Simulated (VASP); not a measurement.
# Ni3Pt: convergence with the smearing and plane-wave cutoff, part 2 of 4

How sensitive are energy, pressure and forces of Ni3Pt to the smearing and plane-wave cutoff? The atoms are off their equilibrium sites, so that forces can be compared too. The series runs use r2SCAN. The atoms of the start are displaced at random from the sites of a Pm-3m cell.

VASP 6.6.1; r2SCAN, spin-polarised from a ferromagnetic start; plane waves and PAW (Ni, Pt).

Still holding for the runs below: The magnetic state follows from one typed start and may not be the lowest. The k-mesh is coarse for a metal.

So far. Step 2 (Smearing: ISMEAR = 0, SIGMA = 0.01): The series starts at -21.9072 eV an atom and 0.32 GPa, after 41 cycles in 8.7 min. The entropy term T·S comes to 0.11 meV an atom in size. Step 3 (Smearing: ISMEAR = 0, SIGMA = 0.05): Against the run before the energy at zero width moves by -0.08 meV an atom and the pressure by +0.08 GPa, after 40 cycles in 8.2 min. The entropy term T·S comes to 2.46 meV an atom in size.

## (4) Smearing: ISMEAR = 0, SIGMA = 0.1

The input, INCAR:

```
SYSTEM = Ni3Pt
PREC = Accurate
ENCUT = 400
EDIFF = 1E-06
NELM = 100
ISMEAR = 0
SIGMA = 0.1
LREAL = .FALSE.
ALGO = Normal
METAGGA = R2SCAN
LASPH = .TRUE.
NBANDS = 30
ISPIN = 2
MAGMOM = 1 1 1 0
LMAXMIX = 4
LORBIT = 11
LWAVE = .FALSE.
LCHARG = .FALSE.
KPAR = 4
ISIF = 2
```

The input, POSCAR:

```
Ni3Pt
1.0
    3.6245667900      0.0000000000      0.0000000000
    0.0000000000      3.6245667900      0.0000000000
    0.0000000000      0.0000000000      3.6245667900
Ni Pt
3 1
Direct
    0.5090410000      0.0188420000      0.5175610000
    0.0095480000      0.5119620000      0.5065660000
    0.4985550000      0.5048410000     -0.0027350000
    0.0195020000     -0.0039100000      0.0122770000
```

The input, KPOINTS:

```
Automatic mesh
0
Gamma
7 7 7
0 0 0
```

The projector-augmented-wave data sets are Ni and Pt (PBE family, release 64).

Command:

```
> mpirun -np 4 vasp_std
```

Output:

```text
[... set-up lines as in an earlier step ...]
 entering main loop
       N       E                     dE             d eps       ncg     rms          rms(c)
DAV:   1     0.183748574013E+03    0.18375E+03   -0.15490E+04 21344   0.151E+03
DAV:   2    -0.805477305609E+02   -0.26430E+03   -0.24774E+03 20916   0.322E+02
DAV:   3    -0.974394957121E+02   -0.16892E+02   -0.16217E+02 22926   0.102E+02
DAV:   4    -0.977126708108E+02   -0.27318E+00   -0.27290E+00 23728   0.125E+01
[...]
DAV:  25    -0.876481550110E+02    0.68258E-04   -0.10219E-04 28782   0.101E-01    0.585E-02
DAV:  26    -0.876481748204E+02   -0.19809E-04   -0.90667E-06 22314   0.248E-02    0.590E-02
DAV:  27    -0.876481741160E+02    0.70441E-06   -0.28226E-06 10962   0.159E-02
   1 F= -.87648174E+02 E0= -.87632205E+02  d E =-.319384E-01  mag=     2.8101
```

It took 4.5 min on 4 MPI ranks of Intel Xeon Platinum 8559C (Emerald Rapids), shared host; peak memory 1.4 GiB; 18 min of CPU time.

OUTCAR, selected parts (step 4):

```text
  Total        0.0934292      0.2938615      0.1963566     -0.0766757     -0.0065081     -0.0768223
  in kB        3.1435822      9.8874653      6.6067479     -2.5798834     -0.2189746     -2.5848154
  external PRESSURE =       6.5459318 kB  Pullay stress =       0.0000000 kB

 POSITION                                       TOTAL-FORCE (eV/Angst)
 -----------------------------------------------------------------------------------
      1.84505      0.06829      1.87593         0.248657     -0.189656     -0.334299
      0.03461      1.85564      1.83608        -0.121400     -0.332320      0.051676
      1.80705      1.82983      3.61465         0.646290     -0.088530      0.290065
      0.07069      3.61039      0.04450        -0.773548      0.610505     -0.007441
 -----------------------------------------------------------------------------------
    total drift:                               -0.006494      0.001106      0.006890

  FREE ENERGIE OF THE ION-ELECTRON SYSTEM (eV)
  ---------------------------------------------------
  free  energy   TOTEN  =       -87.6481741160 eV

  energy  without entropy=      -87.6162357100  energy(sigma->0) =      -87.63220491

 magnetization (x)
# of ion       s       p       d       tot
------------------------------------------
    1       -0.006  -0.032   0.894   0.856
    2       -0.005  -0.032   0.894   0.857
    3       -0.006  -0.032   0.893   0.856
    4       -0.010  -0.059   0.388   0.319
--------------------------------------------------
tot         -0.027  -0.154   3.069   2.888

[... 2 parts as in an earlier step ...]

[... 1 further part left out ...]
[key lines of the parts left out:]
E-fermi :   9.9687
```

Against the run before the energy at zero width moves by -0.81 meV an atom and the pressure by +0.25 GPa, after 27 cycles in 4.5 min. The entropy term T·S comes to 7.98 meV an atom in size.

## (5) Smearing: ISMEAR = 0, SIGMA = 0.2

Changes to INCAR since step 4:

```diff
@@ -6,3 +6,3 @@
 ISMEAR = 0
-SIGMA = 0.1
+SIGMA = 0.2
 LREAL = .FALSE.
```

POSCAR is that of step 4.

KPOINTS is that of step 4.

Command:

```
> mpirun -np 4 vasp_std
```

Output:

```text
[... set-up lines as in an earlier step ...]
 entering main loop
       N       E                     dE             d eps       ncg     rms          rms(c)
DAV:   1     0.183733775738E+03    0.18373E+03   -0.15490E+04 21344   0.151E+03
DAV:   2    -0.805912646899E+02   -0.26433E+03   -0.24775E+03 20916   0.322E+02
DAV:   3    -0.974754917713E+02   -0.16884E+02   -0.16229E+02 22926   0.102E+02
DAV:   4    -0.977486104358E+02   -0.27312E+00   -0.27283E+00 23728   0.125E+01
[...]
DAV:  22    -0.876909295127E+02   -0.42520E-05   -0.43093E-05 25776   0.600E-02    0.439E-03
DAV:  23    -0.876909315785E+02   -0.20658E-05   -0.29453E-06 16388   0.151E-02    0.174E-03
DAV:  24    -0.876909314981E+02    0.80452E-07   -0.12150E-06 11070   0.140E-02
   1 F= -.87690931E+02 E0= -.87637422E+02  d E =-.107019E+00  mag=     2.8004
```

Elapsed: 3.9 min, on 4 MPI ranks; peak memory 1.3 GiB; 16 min of CPU time.

OUTCAR, selected parts (step 5):

```text
  Total        0.0808796      0.2693947      0.1745174     -0.0790800      0.0065841     -0.0690049
  in kB        2.7213295      9.0642390      5.8719325     -2.6607797      0.2215317     -2.3217844
  external PRESSURE =       5.8858337 kB  Pullay stress =       0.0000000 kB

 POSITION                                       TOTAL-FORCE (eV/Angst)
 -----------------------------------------------------------------------------------
      1.84505      0.06829      1.87593         0.248675     -0.197010     -0.340606
      0.03461      1.85564      1.83608        -0.125561     -0.327136      0.048180
      1.80705      1.82983      3.61465         0.646963     -0.081882      0.299032
      0.07069      3.61039      0.04450        -0.770077      0.606028     -0.006606
 -----------------------------------------------------------------------------------
    total drift:                               -0.004347      0.000638      0.006493

  FREE ENERGIE OF THE ION-ELECTRON SYSTEM (eV)
  ---------------------------------------------------
  free  energy   TOTEN  =       -87.6909314981 eV

  energy  without entropy=      -87.5839122361  energy(sigma->0) =      -87.63742187

 magnetization (x)
# of ion       s       p       d       tot
------------------------------------------
    1       -0.006  -0.031   0.888   0.852
    2       -0.005  -0.031   0.888   0.852
    3       -0.006  -0.031   0.889   0.852
    4       -0.010  -0.058   0.389   0.321
--------------------------------------------------
tot         -0.027  -0.151   3.054   2.876

[... 2 parts as in an earlier step ...]

[... 1 further part left out ...]
[key lines of the parts left out:]
E-fermi :   9.9583
```

Against the run before the energy at zero width moves by -1.30 meV an atom and the pressure by -0.07 GPa, after 24 cycles in 3.9 min. The entropy term T·S comes to 26.75 meV an atom in size.

## (6) Smearing: ISMEAR = 0, SIGMA = 0.5

Changes to INCAR since step 5:

```diff
@@ -6,3 +6,3 @@
 ISMEAR = 0
-SIGMA = 0.2
+SIGMA = 0.5
 LREAL = .FALSE.
```

POSCAR is that of step 5.

KPOINTS is that of step 5.

Command:

```
> mpirun -np 4 vasp_std
```

Output:

```text
[... set-up lines as in an earlier step ...]
 entering main loop
       N       E                     dE             d eps       ncg     rms          rms(c)
DAV:   1     0.183630104217E+03    0.18363E+03   -0.15490E+04 21344   0.151E+03
DAV:   2    -0.808716450677E+02   -0.26450E+03   -0.24779E+03 20916   0.322E+02
DAV:   3    -0.977633076654E+02   -0.16892E+02   -0.16257E+02 22926   0.102E+02
DAV:   4    -0.980361508991E+02   -0.27284E+00   -0.27256E+00 23728   0.125E+01
[...]
DAV:  15    -0.879485363799E+02    0.14839E-04   -0.37554E-04 22188   0.200E-01    0.627E-02
DAV:  16    -0.879485406037E+02   -0.42238E-05   -0.43655E-05 25432   0.948E-02    0.210E-02
DAV:  17    -0.879485401045E+02    0.49913E-06   -0.87416E-06 23492   0.443E-02
   1 F= -.87948540E+02 E0= -.87650089E+02  d E =-.596902E+00  mag=     2.6165
```

Wall time 2.9 min (4 MPI ranks); peak memory 1.3 GiB.

From OUTCAR (step 6):

```text
  Total        0.1650235      0.3325232      0.2414450     -0.0869756      0.0213110     -0.0351758
  in kB        5.5524926     11.1883039      8.1238245     -2.9264390      0.7170442     -1.1835505
  external PRESSURE =       8.2882070 kB  Pullay stress =       0.0000000 kB

 POSITION                                       TOTAL-FORCE (eV/Angst)
 -----------------------------------------------------------------------------------
      1.84505      0.06829      1.87593         0.246181     -0.200514     -0.341313
      0.03461      1.85564      1.83608        -0.126755     -0.317728      0.042370
      1.80705      1.82983      3.61465         0.639446     -0.076075      0.303619
      0.07069      3.61039      0.04450        -0.758872      0.594317     -0.004676
 -----------------------------------------------------------------------------------
    total drift:                               -0.004082     -0.000008      0.005339

  FREE ENERGIE OF THE ION-ELECTRON SYSTEM (eV)
  ---------------------------------------------------
  free  energy   TOTEN  =       -87.9485401045 eV

  energy  without entropy=      -87.3516377419  energy(sigma->0) =      -87.65008892

 magnetization (x)
# of ion       s       p       d       tot
------------------------------------------
    1       -0.005  -0.027   0.831   0.799
    2       -0.005  -0.027   0.830   0.798
    3       -0.005  -0.027   0.831   0.799
    4       -0.010  -0.052   0.351   0.289
--------------------------------------------------
tot         -0.026  -0.134   2.844   2.684

[... 2 parts as in an earlier step ...]

[... 1 further part left out ...]
[key lines of the parts left out:]
E-fermi :   9.9342
```

Against the run before the energy at zero width moves by -3.17 meV an atom and the pressure by +0.24 GPa, after 17 cycles in 2.9 min. The entropy term T·S comes to 149.23 meV an atom in size.

## (7) Smearing: ISMEAR = 1, SIGMA = 0.01

Changes to INCAR since step 6:

```diff
@@ -5,4 +5,4 @@
 NELM = 100
-ISMEAR = 0
-SIGMA = 0.5
+ISMEAR = 1
+SIGMA = 0.01
 LREAL = .FALSE.
```

POSCAR is that of step 6.

KPOINTS is that of step 6.

Command:

```
> mpirun -np 4 vasp_std
```

Output:

```text
[... set-up lines as in an earlier step ...]
 entering main loop
       N       E                     dE             d eps       ncg     rms          rms(c)
DAV:   1     0.183754145701E+03    0.18375E+03   -0.15490E+04 21344   0.151E+03
DAV:   2    -0.805321782603E+02   -0.26429E+03   -0.24774E+03 20916   0.322E+02
DAV:   3    -0.974302603222E+02   -0.16898E+02   -0.16210E+02 22926   0.102E+02
DAV:   4    -0.977034724551E+02   -0.27321E+00   -0.27293E+00 23728   0.125E+01
[...]
DAV:  50    -0.876286446704E+02   -0.10923E-05   -0.61640E-05 21554   0.717E-02    0.123E-02
DAV:  51    -0.876286495632E+02   -0.48927E-05   -0.83655E-06 18874   0.244E-02    0.123E-02
DAV:  52    -0.876286496726E+02   -0.10946E-06   -0.96990E-07 11298   0.116E-02
   1 F= -.87628650E+02 E0= -.87628656E+02  d E =0.177573E-04  mag=     2.7697
```

Wall time 8.5 min (4 MPI ranks); peak memory 1.4 GiB; 34 min of CPU time.

From OUTCAR (step 7):

```text
  Total        0.0216040      0.1842834      0.0963116     -0.0671238      0.0408686     -0.0095052
  in kB        0.7269031      6.2005242      3.2405644     -2.2584922      1.3750930     -0.3198196
  external PRESSURE =       3.3893306 kB  Pullay stress =       0.0000000 kB

 POSITION                                       TOTAL-FORCE (eV/Angst)
 -----------------------------------------------------------------------------------
      1.84505      0.06829      1.87593         0.260193     -0.189344     -0.335863
      0.03461      1.85564      1.83608        -0.132608     -0.334831      0.045660
      1.80705      1.82983      3.61465         0.666894     -0.089399      0.295205
      0.07069      3.61039      0.04450        -0.794479      0.613575     -0.005003
 -----------------------------------------------------------------------------------
    total drift:                               -0.004125      0.000863      0.006485

  FREE ENERGIE OF THE ION-ELECTRON SYSTEM (eV)
  ---------------------------------------------------
  free  energy   TOTEN  =       -87.6286496726 eV

  energy  without entropy=      -87.6286674299  energy(sigma->0) =      -87.62865559

 magnetization (x)
# of ion       s       p       d       tot
------------------------------------------
    1       -0.006  -0.033   0.883   0.845
    2       -0.006  -0.032   0.885   0.847
    3       -0.006  -0.033   0.885   0.847
    4       -0.010  -0.060   0.381   0.311
--------------------------------------------------
tot         -0.028  -0.157   3.035   2.849

[... 2 parts as in an earlier step ...]

[... 1 further part left out ...]
[key lines of the parts left out:]
E-fermi :   9.9782
```

Against the first of the series the energy at zero width stays within 0.01 meV an atom; the pressure moves by +0.02 GPa, after 52 cycles in 8.5 min. The entropy term T·S comes to 0.00 meV an atom in size.

## (8) Smearing: ISMEAR = 1, SIGMA = 0.05

Changes to INCAR since step 7:

```diff
@@ -6,3 +6,3 @@
 ISMEAR = 1
-SIGMA = 0.01
+SIGMA = 0.05
 LREAL = .FALSE.
```

POSCAR is that of step 7.

KPOINTS is that of step 7.

Command:

```
> mpirun -np 4 vasp_std
```

Output:

```text
[... set-up lines as in an earlier step ...]
 entering main loop
       N       E                     dE             d eps       ncg     rms          rms(c)
DAV:   1     0.183753898426E+03    0.18375E+03   -0.15490E+04 21344   0.151E+03
DAV:   2    -0.805323440980E+02   -0.26429E+03   -0.24773E+03 20916   0.322E+02
DAV:   3    -0.974302324442E+02   -0.16898E+02   -0.16213E+02 22926   0.102E+02
DAV:   4    -0.977034590881E+02   -0.27323E+00   -0.27295E+00 23728   0.125E+01
[...]
DAV:  41    -0.876301702958E+02    0.63120E-04   -0.47966E-05 30072   0.631E-02    0.114E-01
DAV:  42    -0.876301979028E+02   -0.27607E-04   -0.99698E-06 15202   0.345E-02    0.113E-01
DAV:  43    -0.876301979723E+02   -0.69498E-07   -0.18118E-06 10818   0.153E-02
   1 F= -.87630198E+02 E0= -.87629920E+02  d E =-.832684E-03  mag=     2.7626
```

Run time: 6.9 min. Hardware: 4 MPI ranks; peak memory 1.4 GiB; 27 min of CPU time.

Parts of OUTCAR (step 8):

```text
  Total       -0.0060427      0.2067577      0.1173011     -0.0291411     -0.0155829     -0.0370599
  in kB       -0.2033185      6.9567116      3.9467944     -0.9805010     -0.5243112     -1.2469428
  external PRESSURE =       3.5667292 kB  Pullay stress =       0.0000000 kB

 POSITION                                       TOTAL-FORCE (eV/Angst)
 -----------------------------------------------------------------------------------
      1.84505      0.06829      1.87593         0.246780     -0.173257     -0.334390
      0.03461      1.85564      1.83608        -0.117460     -0.341538      0.053560
      1.80705      1.82983      3.61465         0.653159     -0.108267      0.291737
      0.07069      3.61039      0.04450        -0.782479      0.623062     -0.010907
 -----------------------------------------------------------------------------------
    total drift:                               -0.009773     -0.001659      0.005677

  FREE ENERGIE OF THE ION-ELECTRON SYSTEM (eV)
  ---------------------------------------------------
  free  energy   TOTEN  =       -87.6301979723 eV

  energy  without entropy=      -87.6293652884  energy(sigma->0) =      -87.62992041

 magnetization (x)
# of ion       s       p       d       tot
------------------------------------------
    1       -0.006  -0.033   0.881   0.843
    2       -0.006  -0.033   0.884   0.845
    3       -0.006  -0.033   0.885   0.846
    4       -0.011  -0.060   0.380   0.309
--------------------------------------------------
tot         -0.029  -0.158   3.029   2.842

[... 2 parts as in an earlier step ...]

[... 1 further part left out ...]
[key lines of the parts left out:]
E-fermi :   9.9736
```

Against the run before the energy at zero width moves by -0.32 meV an atom and the pressure by +0.02 GPa, after 43 cycles in 6.9 min. The entropy term T·S comes to 0.21 meV an atom in size.

## (9) Smearing: ISMEAR = 1, SIGMA = 0.1

Changes to INCAR since step 8:

```diff
@@ -6,3 +6,3 @@
 ISMEAR = 1
-SIGMA = 0.05
+SIGMA = 0.1
 LREAL = .FALSE.
```

POSCAR is that of step 8.

KPOINTS is that of step 8.

Command:

```
> mpirun -np 4 vasp_std
```

Output:

```text
[... set-up lines as in an earlier step ...]
 entering main loop
       N       E                     dE             d eps       ncg     rms          rms(c)
DAV:   1     0.183753627625E+03    0.18375E+03   -0.15490E+04 21344   0.151E+03
DAV:   2    -0.805327543435E+02   -0.26429E+03   -0.24773E+03 20916   0.322E+02
DAV:   3    -0.974293012818E+02   -0.16897E+02   -0.16212E+02 22926   0.102E+02
DAV:   4    -0.977024964776E+02   -0.27320E+00   -0.27292E+00 23728   0.125E+01
[...]
DAV:  42    -0.876309926836E+02    0.15174E-05   -0.49355E-05 23226   0.648E-02    0.667E-03
DAV:  43    -0.876310016731E+02   -0.89895E-05   -0.22336E-05 16742   0.514E-02    0.621E-03
DAV:  44    -0.876310021253E+02   -0.45227E-06   -0.30394E-06 10620   0.158E-02
   1 F= -.87631002E+02 E0= -.87629282E+02  d E =-.515916E-02  mag=     2.7855
```

Run time: 7.3 min. Hardware: 4 MPI ranks; peak memory 1.4 GiB; 29 min of CPU time.

From OUTCAR (step 9):

```text
  Total        0.0399559      0.2424583      0.1340157     -0.0381883      0.0701465      0.0240203
  in kB        1.3443847      8.1579171      4.5091833     -1.2849090      2.3601968      0.8082046
  external PRESSURE =       4.6704950 kB  Pullay stress =       0.0000000 kB

 POSITION                                       TOTAL-FORCE (eV/Angst)
 -----------------------------------------------------------------------------------
      1.84505      0.06829      1.87593         0.256877     -0.198563     -0.353661
      0.03461      1.85564      1.83608        -0.134344     -0.331095      0.043780
      1.80705      1.82983      3.61465         0.662883     -0.078718      0.310887
      0.07069      3.61039      0.04450        -0.785417      0.608376     -0.001006
 -----------------------------------------------------------------------------------
    total drift:                               -0.004272      0.000926      0.006442

  FREE ENERGIE OF THE ION-ELECTRON SYSTEM (eV)
  ---------------------------------------------------
  free  energy   TOTEN  =       -87.6310021253 eV

  energy  without entropy=      -87.6258429642  energy(sigma->0) =      -87.62928240

 magnetization (x)
# of ion       s       p       d       tot
------------------------------------------
    1       -0.006  -0.032   0.889   0.851
    2       -0.006  -0.032   0.889   0.851
    3       -0.006  -0.032   0.889   0.851
    4       -0.011  -0.060   0.383   0.312
--------------------------------------------------
tot         -0.028  -0.157   3.049   2.864

[... 2 parts as in an earlier step ...]

[... 1 further part left out ...]
[key lines of the parts left out:]
E-fermi :   9.9760
```

Against the run before the energy at zero width moves by +0.16 meV an atom and the pressure by +0.11 GPa, after 44 cycles in 7.3 min. The entropy term T·S comes to 1.29 meV an atom in size.

## A fault in the set-up: the electronic cycle stopped too early

The electronic cycle of the single point in step 8 ended like this:

```text
DAV:  41    -0.876301702958E+02    0.63120E-04   -0.47966E-05 30072   0.631E-02    0.114E-01
DAV:  42    -0.876301979028E+02   -0.27607E-04   -0.99698E-06 15202   0.345E-02    0.113E-01
DAV:  43    -0.876301979723E+02   -0.69498E-07   -0.18118E-06 10818   0.153E-02
```

It met EDIFF = 1e-06 eV while the density's residual, rms(c) in the last column, was still 0.011. EDIFF only tests the change in energy from one step to the next, and that can pause while the density is still moving.

The rerun has a tighter EDIFF. Changes to INCAR:

```diff
-EDIFF = 1E-06
+EDIFF = 1E-09
-NELM = 100
+NELM = 300
-KPAR = 4
+KPAR = 8
```

KPAR shares the k points among the ranks. Started by `mpirun -np 8 vasp_std`, it ends with:

```text
DAV: 193    -0.876320206091E+02    0.28649E-08   -0.14651E-09 10386   0.307E-04    0.382E-05
DAV: 194    -0.876320206113E+02   -0.21400E-08   -0.10119E-09 10362   0.263E-04    0.296E-05
DAV: 195    -0.876320206112E+02    0.19554E-10   -0.35235E-10 10344   0.236E-04
   1 F= -.87632021E+02 E0= -.87631797E+02  d E =-.670597E-03  mag=     2.7634
```

The runs of the test:

| run | EDIFF (eV) | last rms(c) | energy (eV) | pressure (GPa) | moment of the cell (μB) | largest force (eV/Å) | wall time |
| --- | --- | --- | --- | --- | --- | --- | --- |
| first run | 1e-06 | 1.1e-02 | -87.6299 | 0.36 | 2.763 | 1.000 | 6.9 min |
| the same again | 1e-06 | 1.1e-02 | -87.6299 | 0.36 | 2.763 | 1.000 | 3.8 min |
| test | 1e-08 | 4.1e-05 | -87.6318 | 0.56 | 2.763 | 0.977 | 18 min |
| rerun | 1e-09 | 3.0e-06 | -87.6318 | 0.56 | 2.763 | 0.977 | 16 min |

The last two rows agree within 0.0001 eV, 0.01 GPa, 0.001 μB and 0.001 eV/Å, so these results are converged in this setting to about that. The first run was on 4 MPI ranks of Intel Xeon Platinum 8559C (Emerald Rapids), shared host. The new runs used another build of VASP 6.6.1, on 8 MPI ranks of AMD EPYC (Zen 4) in a virtual machine, shared host.

The largest force goes from 1.000 to 0.977 eV/Å (-2.3 %). Single force components change by up to 0.027 eV/Å. The new values replace the first ones. The other numbers above are still those of the first settings.

(Continued in part 3 of 4.)

[Lines on the potential files, build, host, timing and source positions are cut from VASP's logs without a mark.]

[Logs are printed without paths, hosts, clocks, repeated set-up lines and the standing remarks that a program may print on its own settings, such as how far it seeks lower states.]

[Hosts, paths, dates, database ids (printed as entryN), source tags and the programs' standing remarks are cut or masked in the printed files.]
